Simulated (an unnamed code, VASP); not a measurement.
# Cross-check of SnCl between VASP and the unnamed code

Wanted: the spread between two codes on one cell, functional and k mesh. The cell is taken from a series of runs on this material, whose earlier steps may have relaxed, scaled, displaced or heated it; both programs get it as it stands.

Method: plane waves, with VASP 6.6.1 beside it; PBEsol, in the unnamed code.

## Step 1: Starting point

The cell holds 4 atoms: 2 Cl and 2 Sn. Cell: a = 4.831 Å, b = 4.831 Å, c = 35.154 Å, α = 90.0°, β = 90.0°, γ = 120.0°. Vacuum lies along c.

As a file:

```cif
data_structure
_symmetry_space_group_name_H-M 'P 1'
_symmetry_Int_Tables_number 1
_cell_length_a 4.8313
_cell_length_b 4.8313
_cell_length_c 35.1535
_cell_angle_alpha 90.000
_cell_angle_beta 90.000
_cell_angle_gamma 120.000
_cell_volume 710.60
loop_
_atom_site_label
_atom_site_type_symbol
_atom_site_fract_x
_atom_site_fract_y
_atom_site_fract_z
_atom_site_occupancy
Cl1 Cl 0.00000 0.00000 0.18917 1
Cl2 Cl 0.33333 0.66667 0.34212 1
Sn3 Sn 0.00000 0.00000 0.25608 1
Sn4 Sn 0.33333 0.66667 0.27521 1
```

## Step 2: unnamed code: zone-centre phonons, PBEsol

The unnamed code runs on its PAW soft_1 files.

Second derivatives magnify differences that forces hide, and they need a tight electronic threshold.

input.yaml

```yaml
crystal:
  lattice:
    - [4.8312832055, 0.0, 0.0]
    - [-2.4156416027, 4.1840139888, 0.0]
    - [0.0, 0.0, 35.153521618]
  atoms:
    - { symbol: Cl, position: [0.0, 0.0, 0.189172398] }
    - { symbol: Cl, position: [0.3333333333, 0.6666666667, 0.3421186119] }
    - { symbol: Sn, position: [0.0, 0.0, 0.2560806186] }
    - { symbol: Sn, position: [0.3333333333, 0.6666666667, 0.2752103912] }
  periodic: [true, true, false]
kpoints:
  mp_grid: { grid: [12, 12, 1] }
hamiltonian:
  xc: pbesol
  pseudopotentials: { kind: paw, paw: { folder: soft_1 }, xc_functional: pbe }
scf:
  occupations: { method: methfessel_paxton, width: 0.2 }
output:
  eigenvalues: true
phonons:
  method: dfpt
```

The run is started by

```
> dft run input.yaml --threads 4 --pin off --max-ram 16384MiB --backend cpu --events-out ev --progress --plain --runs-dir out
```

Numbers of over 12 decimals in the logs are rounded to 6 here.

What it wrote:

```text
Warning: crystal.symmetry: narrowed to the stabiliser of the run's FFT grids — unitary ops 12 → 6. A phonons.method: dfpt run fills in the rows of the dynamical matrix that it does not solve by its symmetry operations, which is exact only for operations that map its FFT grids onto themselves: filled in by any other, the frequencies could depend on the order in which like atoms are typed, or, by more than the grids' own error, on where the crystal sits among the grids' points. Excluded: 6 operations. The run can therefore solve more perturbations, solve them on more k-points, or both, and cost more. [rest of the remark cut]
Engine: dft, x86_64-unknown-linux-gnu
Pseudopotentials: kind: paw
Pseudopotential: Cl, paw, valence charge 7, recommended cutoff 420 eV (normal), soft_1/Cl.paw
Pseudopotential: Sn, paw, valence charge 14, recommended cutoff 420 eV (normal), soft_1/Sn.paw
Functional definition: PBEsol
  exchange = pbesol_x
  correlation = pbesol_c
Crystal: 4 atoms, lattice volume = 710.599 Å³
Basis set: ecut = 420 eV, 13713 PW (Γ), exchange–correlation on 72×72×480 points (8 copies of the dense FFT grid, shifted against one another)
Bands: 26, of which v1, the nominal top of the filled ones, is band 21 counted from 1 (20 counted from 0)
Symmetry: 12 space group operations
k-points: 43 of 144 (irreducible under 2 space group operations, time reversal used)
Non-local potential: Cl, projectors of the file, l = 0: 2, l = 1: 2, l = 2: 1
Non-local potential: Sn, projectors of the file, l = 0: 2, l = 1: 2, l = 2: 2, l = 3: 1
PAW form: soft (Blöchl's): semilocal exchange-correlation on the pseudo side does not see the compensation charge
PAW frozen core: Cl, regenerated for the run's functional, and the local potential with it (the file was generated under x = pbe(κ = 0.804, μ = 0.219515), c = pbe(β = 0.066725))
PAW frozen core: Sn, regenerated for the run's functional, and the local potential with it (the file was generated under x = pbe(κ = 0.804, μ = 0.219515), c = pbe(β = 0.066725))
PAW one-centre angular grid: Cl, 110 points (default); XC on 64 Gauss nodes
PAW one-centre angular grid: Sn, 590 points (default); XC on 64 Gauss nodes
Initial density: superposition of atomic densities (neutral atoms: chi_scale 0, normalization atom)
Initial wavefunctions: pseudopotential atomic-orbital guess
Functional: x = pbesol(κ = 0.804, μ = 0.123457), c = pbesol(β = 0.046)
SCF iter   1: F=—  HF=-14023.983473 eV  |F-HF|=—  |Δ(HF+E_count)|=         —  Δρ=1.18e-2  dr2=2.05e0  ethr=3.10e-3  ⟨swp⟩=11.3  Hψ=7829  notcnv=0
preconditioner: auto → LDOS  [insulator: Δε(μ)=0.724 eV  Ē_g=7.781 eV  σ=0.200 eV  W_gap=0.60  n_scr=72 (ndim 8)  ℏωp=5.9 eV  f_vac=0.768  D(μ)=0.26/eV (n_scr^D=2)  ε∞_Penn≈1.6  β→1.0]
SCF iter   2: F=—  HF=-14024.748526 eV  |F-HF|=—  |Δ(HF+E_count)|=   7.65e-1  S|Δr|=    0.00e0  Δρ=1.71e-2  dr2=6.07e0  ethr=3.10e-3  ⟨swp⟩=6.2  Hψ=3699  notcnv=0  defer=40  recentre
SCF iter   3: F=—  HF=-14023.476830 eV  |F-HF|=—  |Δ(HF+E_count)|=    1.27e0  S|Δr|=    0.00e0  Δρ=4.02e-3  dr2=2.67e-1  ethr=3.10e-3  ⟨swp⟩=5.1  Hψ=3404  notcnv=0  defer=16
SCF iter   4: F=—  HF=-14023.418247 eV  |F-HF|=—  |Δ(HF+E_count)|=   5.86e-2  S|Δr|=    0.00e0  Δρ=6.79e-4  dr2=5.35e-3  ethr=6.35e-4  ⟨swp⟩=2.4  Hψ=1939  notcnv=0  defer=34
SCF iter   5: F=—  HF=-14023.416153 eV  |F-HF|=—  |Δ(HF+E_count)|=   2.09e-3  S|Δr|=    0.00e0  Δρ=1.27e-4  dr2=1.75e-4  ethr=1.27e-5  ⟨swp⟩=3.7  Hψ=2614  notcnv=0  defer=34
SCF iter   6: F=—  HF=-14023.416171 eV  |F-HF|=—  |Δ(HF+E_count)|=   1.84e-5  S|Δr|=    0.00e0  Δρ=4.30e-5  dr2=8.61e-6  ethr=4.18e-7  ⟨swp⟩=3.5  Hψ=2516  notcnv=0  defer=34
SCF iter   7: F=—  HF=-14023.416188 eV  |F-HF|=—  |Δ(HF+E_count)|=   1.67e-5  S|Δr|=    0.00e0  Δρ=6.92e-6  dr2=7.33e-7  ethr=2.05e-8  ⟨swp⟩=3.3  Hψ=2421  notcnv=0  defer=34
SCF iter   8: F=—  HF=-14023.416163 eV  |F-HF|=—  |Δ(HF+E_count)|=   2.46e-5  S|Δr|=    0.00e0  Δρ=1.72e-6  dr2=1.01e-8  ethr=1.74e-9  ⟨swp⟩=3.7  Hψ=2495  notcnv=0  defer=37
SCF iter   9: F=—  HF=-14023.416164 eV  |F-HF|=—  |Δ(HF+E_count)|=   1.42e-7  S|Δr|=    0.00e0  Δρ=2.53e-7  dr2=2.43e-10  ethr=2.40e-11  ⟨swp⟩=3.2  Hψ=2454  notcnv=0  defer=37
SCF iter  10: F=—  HF=-14023.416164 eV  |F-HF|=—  |Δ(HF+E_count)|=   6.14e-9  S|Δr|=    0.00e0  Δρ=5.46e-8  dr2=1.97e-11  ethr=1.00e-12  ⟨swp⟩=3.5  Hψ=2480  notcnv=0  defer=37
SCF iter  11: F=-14023.416164 eV  HF=-14023.416164 eV  |F-HF|=2.98e-10  |Δ(HF+E_count)|=  1.06e-10  S|Δr|=    0.00e0  Δρ=1.35e-8  dr2=1.06e-12  ethr=1.00e-12  ⟨swp⟩=25.1  Hψ=9221  notcnv=0
SCF 1 converged in 11 iterations: F = -14023.416164 eV  dr2 = 1.06e-12
  greatest PAW one-centre occupation: 0.991 electrons in one spin orbital (limit 2), on the Sn atom at site 3 (counted from 0), in its partial waves of l = 2
DFPT response loops at Γ: preconditioner auto → none (partly filled bands, converged f_vac=0.773); β = 0.50; Broyden in place of MSR1
SCF converged after 11 iterations
Stability not checked: this state was not tested for a lower state beside it, because cold or Methfessel-Paxton smearing, or corrected tetrahedra, fill the levels in a way that the test cannot read (fill_not_monotonic; see scf.lower_state_search)
Free energy (F): -14023.416164 eV
Harris-Foulkes:  -14023.416164 eV  (|F-HF|=2.98e-10)
Internal energy: -14023.416702 eV  (E = F + TS)
E sigma→0 (E₀):  -14023.416298 eV
Entropy (-TS):   0.000539 eV (0.135 meV/atom)
Fermi energy:    -6.323340 eV
Step filling:    the computed levels leave a gap of 0.0000 eV = 0.0 smearing widths at the electron count; against every level under it full and every level over it empty, smearing changes F+E_penalty+E_count by -0.153 meV and its σ→0 estimate by -0.287 meV
--- Per-component energies (eV) ---
  E_band       = -810.378513
  E_kinetic    = 639.449170
  E_local      = -58175.540202  (includes V_loc(G=0)·N_el)
  E_nonlocal   = 357.492019
  E_hartree    = 28706.265387
  E_xc         = -459.731165
  E_vxc        = -389.488951  (∫ρ·V_xc dr)
  E_paw        = -9875.903578  (= ΣΔE_a)
  E_vpaw       = -654.822143  (= ΣTr[D̂ρ^β])
  E_aug_tail   = 0.000794  (compensation charges beyond the density's cutoff)
  E_ewald      = 24783.824328
  E_core_change = 0.726543  (= ΣΔE_core)
  E_smearing   = 0.000539  (= −TS)
  E_closure    = -0.000000  (closes the sum)
  Σ components = -14023.416164   (vs F -14023.416164, Δ=0.00e0)
--- Band table (eV; the first three rows and the last of 43) ---
  k-point 0: bands = [... 17 lower, -8.5237, -8.5237, -6.7843, -6.3507, -6.3507, -4.4376, -3.1033, -3.1033, ... 1 higher]
  k-point 1: bands = [... 17 lower, -8.5358, -8.5261, -7.3326, -6.4355, -5.7326, -4.3878, -3.1315, -2.9048, ... 1 higher]
  k-point 2: bands = [... 17 lower, -8.5680, -8.5340, -7.8363, -6.6298, -5.1376, -4.2488, -2.9752, -2.3806, ... 1 higher]
  k-point 42: bands = [... 17 lower, -8.6950, -8.5593, -8.3995, -7.5683, -3.4552, -3.1433, -2.5142, -1.9425, ... 1 higher]
--- Phonons (Γ-DFPT): 8 representative perturbations + reference, on 43 of 144 k-points (Σ response iterations 41) ---
  ASR residual: 3.672e-5 → 0.000e0 eV/Å²; symmetrization residual: 9.814e-6 eV/Å²
  The last average, over the group as it would stand without the narrowing to the FFT grids, took up to 2.991e-6 eV/Å² of the zone centre's force constants
  ASR residual per site (eV/Å²): 3.62e-5 3.67e-5 6.23e-6 1.26e-5
  Γ frequencies (cm⁻¹): 0.00 0.00 0.00 30.56 30.56 54.61 54.61 100.61 180.76 180.76 357.35 370.05
  non-analytic LO–TO correction: not included (Born effective charges unavailable; polar crystals: no LO–TO splitting at Γ)
```

Elapsed: 1.9 min, on 4 threads of Intel Xeon 6975P-C (Granite Rapids), shared host; peak memory 3.1 GiB.

[end of part 1 of 3]

[Lines on the potential files, build, host, timing and source positions are cut from VASP's logs without a mark.]

[Logs are printed without paths, hosts, clocks, repeated set-up lines and the standing remarks that a program may print on its own settings, such as how far it seeks lower states.]

[Hosts, paths, dates, database ids (printed as entryN), source tags and the programs' standing remarks are cut or masked in the printed files.]

[VASP runs that did not converge can be left out without a line of their own.]
